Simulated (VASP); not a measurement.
**Quasiparticle energies of MoS2 in VASP**

How does the gap of MoS2 change from the starting functional to GW? The cell has space group P6_3/mmc. The start is a cell from a database of measured crystal structures.

Main program and level: VASP 6.6.1; LDA, no spin polarisation; plane waves and PAW (Mo_sv, S), in the first sound run; inputs show where later runs differ.

Most raw output is cut from this account.

The database entry behind the starting cell differs from later determinations by our own check (about 0.3 % long), so it need not match the best structure at ambient conditions.

**1. The starting structure**

The structure is hexagonal, space group P6_3/mmc (No. 194). Conventional cell: a = 3.169 Å, b = 3.169 Å, c = 12.324 Å, α = 90.00°, β = 90.00°, γ = 120.00°. Nearest to Mo lie 6 S at 2.41 Å. Nearest to S lie 3 Mo at 2.41 Å. Farther neighbours and most contacts between anions are not listed.

**2. Relaxation**

The atoms are relaxed first inside the given cell, which is kept (ISIF = 2), since band edges depend on the positions.

Input file INCAR:

```
SYSTEM = MoS2
PREC = Accurate
ENCUT = 400
EDIFF = 1E-06
NELM = 100
ISMEAR = 0
SIGMA = 0.05
LREAL = .FALSE.
ALGO = Normal
GGA = CA
NBANDS = 32
LASPH = .TRUE.
LWAVE = .FALSE.
LCHARG = .FALSE.
KPAR = 4
IBRION = 2
NSW = 60
ISIF = 2
EDIFFG = -0.01
```

Input file POSCAR:

```
MoS2
1.0
    3.1690000000      0.0000000000      0.0000000000
   -1.5845000000      2.7444345046      0.0000000000
    0.0000000000      0.0000000000     12.3240000000
Mo S
2 4
Direct
    0.3333333333      0.6666666667      0.2500000000
    0.6666666667      0.3333333333      0.7500000000
    0.3333333333      0.6666666667      0.6230000000
    0.6666666667      0.3333333333      0.1230000000
    0.3333333333      0.6666666667      0.8770000000
    0.6666666667      0.3333333333      0.3770000000
```

Input file KPOINTS:

```
Automatic mesh
0
Gamma
7 7 2
0 0 0
```

PAW data sets: Mo_sv and S (PBE family, release 64).

On the command line:

```sh
$ mpirun -np 4 vasp_std
```

Elapsed: 16 s, on 4 MPI ranks of Intel Xeon 6975P-C (Granite Rapids), shared host; peak memory 0.71 GiB.

The PAW data sets were made with PBE, though LDA sets exist; this is a small mismatch. The run keeps the 24 symmetry operations of its start, so it cannot find a distortion of lower symmetry.

Step by step:

| step | energy less that of the first step (eV) | largest force (eV/Å) |
| --- | --- | --- |
| 1 | 0.0000 | 0.4172 |
| 2 | -0.0184 | 0.0358 |
| 3 | -0.0185 | 0.0002 |

The atoms that moved most (Å):

| atom | dx | dy | dz | length |
| --- | --- | --- | --- | --- |
| S3 | 0.000 | 0.000 | 0.022 | 0.022 |
| S5 | 0.000 | 0.000 | -0.022 | 0.022 |
| S6 | 0.000 | 0.000 | -0.022 | 0.022 |
| S4 | 0.000 | 0.000 | 0.022 | 0.022 |

Final coordinates:

```xyz
6
Lattice="3.1690 0.0000 0.0000 -1.5845 2.7444 0.0000 0.0000 0.0000 12.3240" Properties=species:S:1:pos:R:3 pbc="T T T"
Mo    0.0000    1.8296    3.0810
Mo    1.5845    0.9148    9.2430
S     0.0000    1.8296    7.6998
S     1.5845    0.9148    1.5378
S     0.0000    1.8296   10.7862
S     1.5845    0.9148    4.6242
```

Numbers from this step:

```yaml
free_energy_toten: -49.06 eV
fermi_energy: 7.645 eV
pressure: -3.250 GPa
```

At LDA, with these data sets, the largest force is down to 2.3e-4 eV/Å.

**3. Ground state**

This step: LDA, no spin polarisation; plane waves and PAW (Mo_sv_GW, S_GW) (VASP 6.6.1).

The orbitals come from a self-consistent LDA run with a tight EDIFF and a narrow smearing. KPOINTS_OPT adds the bands along a path, which shows whether the mesh holds the band edges.

Input file INCAR:

```
SYSTEM = MoS2
PREC = Accurate
ENCUT = 370
EDIFF = 1E-08
NELM = 100
ISMEAR = 0
SIGMA = 0.01
LREAL = .FALSE.
ALGO = Normal
GGA = CA
NBANDS = 32
LASPH = .TRUE.
LORBIT = 11
LWAVE = .TRUE.
LCHARG = .FALSE.
```

Input file POSCAR:

```
MoS2
1.0
    3.1690000000      0.0000000000      0.0000000000
   -1.5845000000      2.7444345046      0.0000000000
    0.0000000000      0.0000000000     12.3240000000
Mo S
2 4
Direct
    0.3333333333      0.6666666667      0.2500000000
    0.6666666667      0.3333333333      0.7500000000
    0.3333333333      0.6666666667      0.6247813319
    0.6666666667      0.3333333333      0.1247813319
    0.3333333333      0.6666666667      0.8752186681
    0.6666666667      0.3333333333      0.3752186681
```

Input file KPOINTS:

```
Automatic mesh
0
Gamma
3 3 1
0 0 0
```

Input file KPOINTS_OPT:

```
Line mode
12
Line-mode
Reciprocal
  0.00000000   0.00000000   0.00000000 GAMMA
  0.50000000   0.00000000   0.00000000 M

  0.50000000   0.00000000   0.00000000 M
  0.33333333   0.33333333   0.00000000 K

  0.33333333   0.33333333   0.00000000 K
  0.00000000   0.00000000   0.00000000 GAMMA

  0.00000000   0.00000000   0.00000000 GAMMA
  0.00000000   0.00000000   0.50000000 A

  0.00000000   0.00000000   0.50000000 A
  0.50000000   0.00000000   0.50000000 L

  0.50000000   0.00000000   0.50000000 L
  0.33333333   0.33333333   0.50000000 H

  0.33333333   0.33333333   0.50000000 H
  0.00000000   0.00000000   0.50000000 A

  0.50000000   0.00000000   0.50000000 L
  0.50000000   0.00000000   0.00000000 M

  0.33333333   0.33333333   0.00000000 K
  0.33333333   0.33333333   0.50000000 H
```

The projector-augmented-wave data sets are Mo_sv_GW and S_GW (LDA family, release 64).

On the command line:

```sh
$ mpirun -np 4 vasp_std
```

Wall time 35 s (4 MPI ranks); peak memory 0.57 GiB; 2.3 min of CPU time.

Numbers from this step:

| Quantity | Value |
| --- | --- |
| free energy (TOTEN) | -50.5109 eV |
| Fermi energy | 7.434 eV |
| pressure | -3.445 GPa |
| least gap on mesh and path | 0.8477 eV |
| least direct gap on mesh and path | 1.586 eV |

The highest empty bands on the path are converged less tightly, to about 0.1 eV. The electronic bands at the labelled points (eV, zero at the valence-band top; v1 is the highest filled band, c1 the lowest empty one):

| point | v4 | v3 | v2 | v1 | c1 | c2 | c3 | c4 |
| --- | --- | --- | --- | --- | --- | --- | --- | --- |
| Γ | -2.29 | -1.24 | -1.18 | 0.00 | 2.03 | 2.04 | 2.05 | 2.06 |
| 0.45 of the way | -2.29 | -1.50 | -1.41 | -1.28 | 1.20 | 1.65 | 1.86 | 1.91 |
| M | -1.85 | -1.67 | -1.46 | -1.33 | 1.59 | 1.64 | 1.96 | 2.22 |
| 0.45 of the way | -2.78 | -2.38 | -1.18 | -1.00 | 1.44 | 1.55 | 2.23 | 2.43 |
| K | -2.73 | -2.73 | -0.81 | -0.65 | 0.94 | 0.94 | 1.79 | 2.86 |
| 0.45 of the way | -1.89 | -1.76 | -1.56 | -1.53 | 0.85 | 1.65 | 1.75 | 1.78 |
| Γ | -2.29 | -1.24 | -1.18 | 0.00 | 2.03 | 2.04 | 2.05 | 2.07 |
| 0.55 of the way | -2.29 | -1.96 | -0.62 | -0.08 | 2.04 | 2.04 | 2.05 | 2.05 |
| A | -2.31 | -2.31 | -0.28 | -0.28 | 2.04 | 2.04 | 2.04 | 2.05 |
| 0.55 of the way | -2.18 | -2.18 | -1.53 | -1.53 | 1.54 | 1.54 | 1.64 | 1.64 |
| L | -1.76 | -1.76 | -1.38 | -1.38 | 1.61 | 1.61 | 2.11 | 2.11 |
| 0.45 of the way | -2.62 | -2.62 | -1.08 | -1.08 | 1.50 | 1.50 | 2.29 | 2.29 |
| H | -2.88 | -2.88 | -0.74 | -0.74 | 0.94 | 0.94 | 2.26 | 2.26 |
| 0.55 of the way | -1.74 | -1.74 | -1.44 | -1.44 | 1.23 | 1.23 | 1.77 | 1.77 |
| A | -2.31 | -2.31 | -0.28 | -0.28 | 2.04 | 2.04 | 2.05 | 2.11 |
| jump to L | -1.76 | -1.76 | -1.38 | -1.38 | 1.61 | 1.61 | 2.11 | 2.11 |
| 0.45 of the way | -1.82 | -1.70 | -1.43 | -1.34 | 1.60 | 1.63 | 2.02 | 2.19 |
| M | -1.85 | -1.67 | -1.46 | -1.33 | 1.59 | 1.64 | 1.96 | 2.23 |
| jump to K | -2.73 | -2.73 | -0.81 | -0.65 | 0.94 | 0.94 | 1.79 | 2.86 |
| 0.45 of the way | -2.79 | -2.79 | -0.79 | -0.67 | 0.94 | 0.94 | 1.90 | 2.69 |
| H | -2.88 | -2.88 | -0.74 | -0.74 | 0.94 | 0.94 | 2.26 | 2.26 |

Of the projections kept (Mo, S), the largest for each band there; the rest of the weight can lie on other orbitals:

| point | v4 | v3 | v2 | v1 | c1 | c2 | c3 | c4 |
| --- | --- | --- | --- | --- | --- | --- | --- | --- |
| Γ | Mo 0.55 | S 0.95 | Mo 0.80 | Mo 0.65 | S 0.54 | S 0.54 | S 0.56 | S 0.56 |
| M | S 0.86 | S 0.85 | Mo 0.57 | Mo 0.66 | Mo 0.95 | Mo 0.94 | Mo 0.90 | Mo 0.89 |
| K | S 0.71 | S 0.71 | Mo 0.83 | Mo 0.80 | Mo 0.90 | Mo 0.90 | Mo 0.70 | Mo 0.67 |
| Γ | Mo 0.55 | S 0.95 | Mo 0.80 | Mo 0.65 | S 0.54 | S 0.55 | S 0.56 | S 0.56 |
| A | Mo 0.55 | Mo 0.55 | Mo 0.59 | Mo 0.59 | S 0.55 | S 0.55 | S 0.55 | S 0.55 |
| L | S 0.86 | S 0.86 | Mo 0.61 | Mo 0.61 | Mo 0.95 | Mo 0.95 | Mo 0.89 | Mo 0.89 |

The cell has a gap of 0.848 eV on mesh and path and a pressure of -3.4 GPa, which holds the misfit of the given cell and coordinates with this functional, and any error of cutoff, mesh and data sets. Spin-orbit coupling is left out, which can shift or reorder these edges. Forces of up to 0.25 eV/Å remain in these settings.

**4. Empty bands, functional LDA**

The next step needs empty bands that the ground-state run didn't converge, so the Hamiltonian is diagonalised exactly for NBANDS bands, in a single step. LOPTICS writes the k-derivatives of the orbitals (WAVEDER), which give the long-wavelength limit of the screening.

Input file INCAR:

```
SYSTEM = MoS2
PREC = Accurate
ENCUT = 370
ISMEAR = 0
SIGMA = 0.01
LREAL = .FALSE.
GGA = CA
NBANDS = 448
LASPH = .TRUE.
ALGO = Exact
NELM = 1
LWAVE = .TRUE.
LCHARG = .FALSE.
LOPTICS = .TRUE.
NEDOS = 1000
CSHIFT = 0.1
```

POSCAR is that of step 3.

KPOINTS is that of step 3.

On the command line:

```sh
$ mpirun -np 4 vasp_std
```

Elapsed: 11 s, on 4 MPI ranks; peak memory 0.83 GiB.

The gap is read at the computed k points alone, so it is an upper bound if they miss the band edges.

A gap read on the k-mesh alone can miss the band edges.

This step gave:

| Quantity | Value |
| --- | --- |
| gap on the k-mesh | 0.9352 eV |
| least direct gap on the k-mesh | 1.586 eV |

WAVECAR now holds 448 bands for 52 electrons. Its independent-particle dielectric tensor has xx, yy, zz = 21.3, 21.3, 10.1 on this mesh, which isn't tested for convergence in mesh or bands and lacks local fields.

**5. evGW0**

This step: evGW0 on LDA, no spin polarisation; plane waves and PAW (Mo_sv_GW, S_GW) (VASP 6.6.1).

The lowest NBANDSGW levels in G are updated for four passes while W stays fixed, so the result depends less on the starting levels.

Input file INCAR:

```
SYSTEM = MoS2
PREC = Accurate
ENCUT = 370
ISMEAR = 0
SIGMA = 0.01
LREAL = .FALSE.
GGA = CA
NBANDS = 448
LASPH = .TRUE.
ALGO = EVGW0
NELMGW = 4
ENCUTGW = 150
NOMEGA = 48
PRECFOCK = Fast
NBANDSGW = 36
LWAVE = .FALSE.
LCHARG = .FALSE.
```

POSCAR is that of step 4.

KPOINTS is that of step 4.

On the command line:

```sh
$ mpirun -np 4 vasp_std
```

It took 4.5 min on 4 MPI ranks; peak memory 1.5 GiB; 16 min of CPU time.

Numbers from this step:

```
quasiparticle gap on the mesh                 : 1.787 eV
smallest direct quasiparticle gap on the mesh : 2.377 eV
gap of the starting orbitals on the mesh      : 0.9352 eV
```

QP gap by iteration, by row:

| iteration | gap (eV) | direct gap (eV) |
| --- | --- | --- |
| 1 | 1.685 | 2.282 |
| 2 | 1.774 | 2.365 |
| 3 | 1.786 | 2.375 |
| 4 | 1.787 | 2.377 |

GW takes the gap from 0.935 to 1.787 eV. The mesh misses a band edge: at the starting level the path gave a gap 0.09 eV smaller. Spin-orbit coupling is left out. The value holds for 448 bands, ENCUTGW = 150 eV and this mesh, and isn't shown to be converged in them. VASP warns that the automatic setting of its frequency mesh failed and advises more k points, so the value is in doubt.

**6. evGW**

This step: evGW on LDA, no spin polarisation; plane waves and PAW (Mo_sv_GW, S_GW) (VASP 6.6.1).

The levels are updated in both G and W; wider gaps weaken the screening and open the gap further.

INCAR: that of step 5 with these lines changed.

```diff
@@ -9,3 +9,3 @@
 LASPH = .TRUE.
-ALGO = EVGW0
+ALGO = EVGW
 NELMGW = 4
```

POSCAR is that of step 5.

KPOINTS is that of step 5.

On the command line:

```sh
$ mpirun -np 4 vasp_std
```

Run time: 3.7 min. Hardware: 4 MPI ranks; peak memory 1.5 GiB; 13 min of CPU time.

This step gave:

```
quasiparticle gap on the mesh                 : 1.829 eV
smallest direct quasiparticle gap on the mesh : 2.426 eV
```

QP gap by iteration, by row:

| iteration | gap (eV) | direct gap (eV) |
| --- | --- | --- |
| 1 | 1.685 | 2.282 |
| 2 | 1.802 | 2.397 |
| 3 | 1.824 | 2.42 |
| 4 | 1.829 | 2.426 |

GW takes the gap from 0.935 to 1.829 eV. That is +41 meV against evGW0 on LDA. The last pass still moved it by +5 meV. The mesh misses a band edge: at the starting level the path gave a gap 0.09 eV smaller. Spin-orbit coupling is left out. The value holds for 448 bands, ENCUTGW = 150 eV and this mesh, and isn't shown to be converged in them. VASP warns that the automatic setting of its frequency mesh failed and advises more k points, so the value is in doubt.

**7. Orbitals for another starting point**

This step: LDA, no spin polarisation; plane waves and PAW (Mo_sv_GW, S_GW) (VASP 6.6.1).

A hybrid converges faster from good orbitals, so a cheap LDA run writes WAVECAR first.

Input file INCAR:

```
SYSTEM = MoS2
PREC = Accurate
ENCUT = 370
EDIFF = 1E-05
NELM = 100
ISMEAR = 0
SIGMA = 0.01
LREAL = .FALSE.
ALGO = Normal
GGA = CA
NBANDS = 32
LASPH = .TRUE.
LORBIT = 11
LWAVE = .TRUE.
LCHARG = .FALSE.
NCORE = 4
```

POSCAR is that of step 6.

KPOINTS is that of step 6.

On the command line:

```sh
$ mpirun -np 4 vasp_std
```

Elapsed: 3.4 s, on 4 MPI ranks; peak memory 0.45 GiB.

This step gave:

- Fermi energy: 7.438 eV
- pressure: -3.474 GPa
- gap on the k-mesh: 0.9355 eV

The run ends at a pressure of -3.47 GPa, with forces up to 0.25 eV/Å.

**8. Another starting point**

This step: HSE06, no spin polarisation; plane waves and PAW (Mo_sv_GW, S_GW) (VASP 6.6.1).

To see how much the result owes to its start, the ground state is made again with HSE06. EDIFF is tight for accurate orbitals, and a narrow smearing avoids fractional occupations.

Input file INCAR:

```
SYSTEM = MoS2
PREC = Accurate
ENCUT = 370
EDIFF = 1E-08
NELM = 100
ISMEAR = 0
SIGMA = 0.01
LREAL = .FALSE.
ALGO = Normal
LHFCALC = .TRUE.
AEXX = 0.25
GGA = PE
HFSCREEN = 0.2
LASPH = .TRUE.
NBANDS = 32
PRECFOCK = Fast
LORBIT = 11
LWAVE = .TRUE.
LCHARG = .FALSE.
```

POSCAR is that of step 7.

KPOINTS is that of step 7.

The WAVECAR or CHGCAR of an earlier step is read.

On the command line:

```sh
$ mpirun -np 4 vasp_std
```

Run time: 59 s. Hardware: 4 MPI ranks; peak memory 0.92 GiB.

The k-mesh is coarse for exact exchange; levels may shift by about 0.1 eV on a finer one. The PAW data sets were made with LDA, a small mismatch for this functional.

Numbers from this step:

```
free energy (TOTEN)            : -53.0528 eV
Fermi energy                   : 7.195 eV
gap on the k-mesh              : 1.569 eV
least direct gap on the k-mesh : 2.270 eV
```

**9. Empty bands, functional HSE06**

Input file INCAR:

```
SYSTEM = MoS2
PREC = Accurate
ENCUT = 370
ISMEAR = 0
SIGMA = 0.01
LREAL = .FALSE.
LHFCALC = .TRUE.
AEXX = 0.25
GGA = PE
HFSCREEN = 0.2
LASPH = .TRUE.
NBANDS = 448
PRECFOCK = Fast
ALGO = Exact
NELM = 1
LWAVE = .TRUE.
LCHARG = .FALSE.
LOPTICS = .TRUE.
NEDOS = 1000
CSHIFT = 0.1
```

POSCAR is that of step 8.

KPOINTS is that of step 8.

The WAVECAR or CHGCAR of an earlier step is read.

On the command line:

```sh
$ mpirun -np 4 vasp_std
```

Elapsed: 2.5 min, on 4 MPI ranks; peak memory 1.4 GiB.

**10. G0W0**

This step: G0W0 on HSE06, no spin polarisation; plane waves and PAW (Mo_sv_GW, S_GW) (VASP 6.6.1).

One pass of GW corrects the levels to first order, with G and W from the starting orbitals.

Input file INCAR:

```
SYSTEM = MoS2
PREC = Accurate
ENCUT = 370
ISMEAR = 0
SIGMA = 0.01
LREAL = .FALSE.
LHFCALC = .TRUE.
AEXX = 0.25
GGA = PE
HFSCREEN = 0.2
LASPH = .TRUE.
NBANDS = 448
PRECFOCK = Fast
ALGO = EVGW0
NELMGW = 1
ENCUTGW = 150
NOMEGA = 48
NBANDSGW = 36
LWAVE = .FALSE.
LCHARG = .FALSE.
```

POSCAR is that of step 9.

KPOINTS is that of step 9.

The run starts from files that an earlier step left in the folder.

On the command line:

```sh
$ mpirun -np 4 vasp_std
```

It took 71 s on 4 MPI ranks; peak memory 1.9 GiB; 4.5 min of CPU time.

This step gave:

```
quasiparticle gap on the mesh                 : 1.851 eV
smallest direct quasiparticle gap on the mesh : 2.500 eV
gap of the starting orbitals on the mesh      : 1.569 eV
```

GW takes the gap from 1.569 to 1.851 eV. That is +166 meV against the one-shot pass on LDA. Spin-orbit coupling is left out. The value holds for 448 bands, ENCUTGW = 150 eV and this mesh, and isn't shown to be converged in them. VASP warns that the automatic setting of its frequency mesh failed and advises more k points, so the value is in doubt.

**11. Summary**

This step: GW series: evGW0 on LDA, evGW on LDA, G0W0 on HSE06; plane waves and PAW (VASP 6.6.1).

No new run; the numbers come from the runs before.

Cost is wall time times ranks on a shared host, with the step that makes the empty bands. GW runs:

| level | bands | ENCUTGW (eV) | NOMEGA | k mesh | starting gap (eV) | quasiparticle gap (eV) | direct gap (eV) | cost (core minutes) |
| --- | --- | --- | --- | --- | --- | --- | --- | --- |
| evGW0 on LDA | 448 | 150 | 48 | 3x3x1 | 0.9352 | 1.787 | 2.377 | 18.7 |
| evGW on LDA | 448 | 150 | 48 | 3x3x1 | 0.9352 | 1.829 | 2.426 | 15.43 |
| G0W0 on HSE06 | 448 | 150 | 48 | 3x3x1 | 1.569 | 1.851 | 2.5 | 14.8 |

**12. What came out**

```
evGW0 on LDA, 448 bands, ENCUTGW 150 eV, NOMEGA 48, mesh 3×3×1  : 0.935 → 1.787 eV
evGW on LDA, 448 bands, ENCUTGW 150 eV, NOMEGA 48, mesh 3×3×1   : 0.935 → 1.829 eV
G0W0 on HSE06, 448 bands, ENCUTGW 150 eV, NOMEGA 48, mesh 3×3×1 : 1.569 → 1.851 eV
```

**Reading.** evGW0 gives a quasiparticle gap of 1.787 eV on the mesh, 0.85 eV over the LDA gap on the same mesh. On mesh and path the starting valence top lies at Γ and the conduction bottom at (0.182, 0.182, 0), so the starting gap is indirect. The GW mesh misses an edge: at the starting level the gap along the path is 0.09 eV smaller, and with that offset the quasiparticle gap would be about 1.70 eV. Over the final values of the levels run here the gap spans 1.79 to 1.85 eV. In evGW0 the first pass, which is the one-shot result, gives 1.685 eV and pass 4 gives 1.787 eV; the last pass changed the gap by +2 meV, so the loop is converged. In evGW the first pass, which is the one-shot result, gives 1.685 eV and pass 4 gives 1.829 eV; the last pass changed the gap by +5 meV, so the loop is converged. One-shot gaps: 1.685 eV from LDA and 1.851 eV from HSE06. The starting gaps span 0.63 eV and the one-shot gaps 0.17 eV. Bands, response cutoff and mesh weren't tested for convergence. On a mesh this coarse the value is a test of cost more than a converged gap. Spin-orbit coupling is left out; with Mo in the cell it can split or shift band edges, by an amount that depends on which atoms form them and isn't tested here. The given cell is kept, although it stands at -3.4 GPa at LDA and ENCUT = 370 eV, which holds the mismatch of the given cell with this functional and any basis-set error; the relaxation of the atoms, at LDA and ENCUT = 400 eV, gave -3.3 GPa. The atoms were relaxed with other settings, and carry forces of up to 0.25 eV/Å in the first static run, at LDA. VASP warned that the automatic setting of its frequency mesh failed, and advised more k points, in all GW runs. Those values are in doubt. Not tabulated here, as repeats of values shown or as unfit to read for their mesh, reference level or band range: gaps (empty bands, relaxation); eps2 curves (empty bands); eps1 curves and static values (empty bands).

**A fault in the set-up: too few frequencies**

The log of the run of step 5 holds a warning that should have been acted on:

```text
|     Automatic setting of frequency mesh for GW failed. Frequency mesh       |
|     properly not suitable for determining QP energies. Consider             |
|     increasing number of kpoints.                                           |
```

NOMEGA = 48 has to cover frequencies up to 393 eV, and near 10 eV its points are 0.78 eV apart. Its first step, 0.92 eV, is too large beside a starting gap of 0.94 eV. The warning suggests more k points, but the grid itself can be refined on the same mesh. A coarse grid also brings a wide broadening, because the default CSHIFT goes as OMEGAMAX/NOMEGA, and that shifts the quasiparticle levels.

The cure is more frequencies, with the end of the grid's dense part (OMEGAMAX) set by hand. CSHIFT is fixed as well, or the broadening would change with every grid. After a fresh ground state and empty bands, the GW step runs with these changes:

```diff
-NOMEGA = 48
+NOMEGA = 384
+MAXMEM = 1400
+OMEGAMAX = 30
+CSHIFT = 0.2
```

MAXMEM only caps each rank's memory. Started by `mpirun -np 16 vasp_std`, it gives these band edges in OUTCAR:

```text
 k-point   1 :       0.0000    0.0000    0.0000
  band No. old QP-enery  QP-energies   sigma(KS)   T+V_ion+V_H  V^pw_x(r,r')   Z            occupation Imag(sigma)
    ...
     26       7.4071       7.4091     -16.3073      23.7171     -17.0296       0.7441       2.0000       0.0175
    ...
 k-point   3 :       0.3333    0.3333    0.0000
  band No. old QP-enery  QP-energies   sigma(KS)   T+V_ion+V_H  V^pw_x(r,r')   Z            occupation Imag(sigma)
    ...
     27       8.9853       8.9900     -16.8214      25.8131     -12.2702       0.7281       0.0000      -0.0480
```

One finer run alone wouldn't show convergence, so it is part of a series:

| run | NOMEGA | OMEGAMAX (eV) | CSHIFT (eV) | spacing near 10 eV (eV) | grid warning | gap (eV) | wall time |
| --- | --- | --- | --- | --- | --- | --- | --- |
| first run | 48 | default | default | 0.78 | yes | 1.787 | 4.5 min |
| the same again | 48 | default | default | 0.78 | yes | 1.788 | 6.7 min |
| test | 192 | 30 | 0.4 | 0.31 | no | 1.602 | 5 min |
| test | 192 | 30 | 0.2 | 0.31 | no | 1.584 | 4 min |
| rerun | 384 | 30 | 0.2 | 0.15 | no | 1.581 | 6.8 min |

Doubling the grid from 192 to 384 points moves the gap by 3 meV, and the warning is gone. Halving the broadening from 0.4 to 0.2 eV moves it by 18 meV. The rerun is thus converged in the frequency integration to about 0.02 eV. The first run was on 4 MPI ranks of Intel Xeon 6975P-C (Granite Rapids), shared host. The new runs used another build of VASP 6.6.1, on 16 MPI ranks of AMD EPYC (Zen 4) in a virtual machine, shared host.

Each of these GW runs was repeated in this way:

| run | first gap (eV) | rerun (eV) | change (eV) | direct gap (eV) | NOMEGA | last doubling (eV) | wall time, on various hosts |
| --- | --- | --- | --- | --- | --- | --- | --- |
| evGW0 on LDA (step 5) | 1.787 | 1.581 | -0.206 | 2.377 → 2.164 | 48 → 384 | -0.003 | 4.5 min (4 ranks) → 6.8 min (16 ranks) |
| evGW on LDA (step 6) | 1.829 | 1.666 | -0.163 | 2.426 → 2.258 | 48 → 384 | -0.007 | 3.7 min (4 ranks) → 5.3 min (16 ranks) |
| G0W0 on HSE06 (step 10) | 1.851 | 1.693 | -0.159 | 2.500 → 2.341 | 48 → 384 | -0.006 | 71 s (4 ranks) → 1.8 min (16 ranks) |

The coarse grids put every gap too high, by 0.16 to 0.21 eV. The reruns' values replace them. The error isn't the same in every run: differences between these gaps change by up to 0.05 eV, so comparisons between the runs should be read from the reruns too. Any other number above that rests on the quasiparticle levels is still that of the coarse grid. Convergence in the bands, the response cutoff and the k mesh is a separate matter, which this test doesn't settle.

[Lines on the potential files, build, host, timing and source positions are cut from VASP's logs without a mark.]

[Logs are printed without paths, hosts, clocks, repeated set-up lines and the standing remarks that a program may print on its own settings, such as how far it seeks lower states.]

[Hosts, paths, dates, database ids (printed as entryN), source tags and the programs' standing remarks are cut or masked in the printed files.]

[Pressures printed for these runs are not shown converged in the cutoff: they can be off by several GPa and have the wrong sign.]
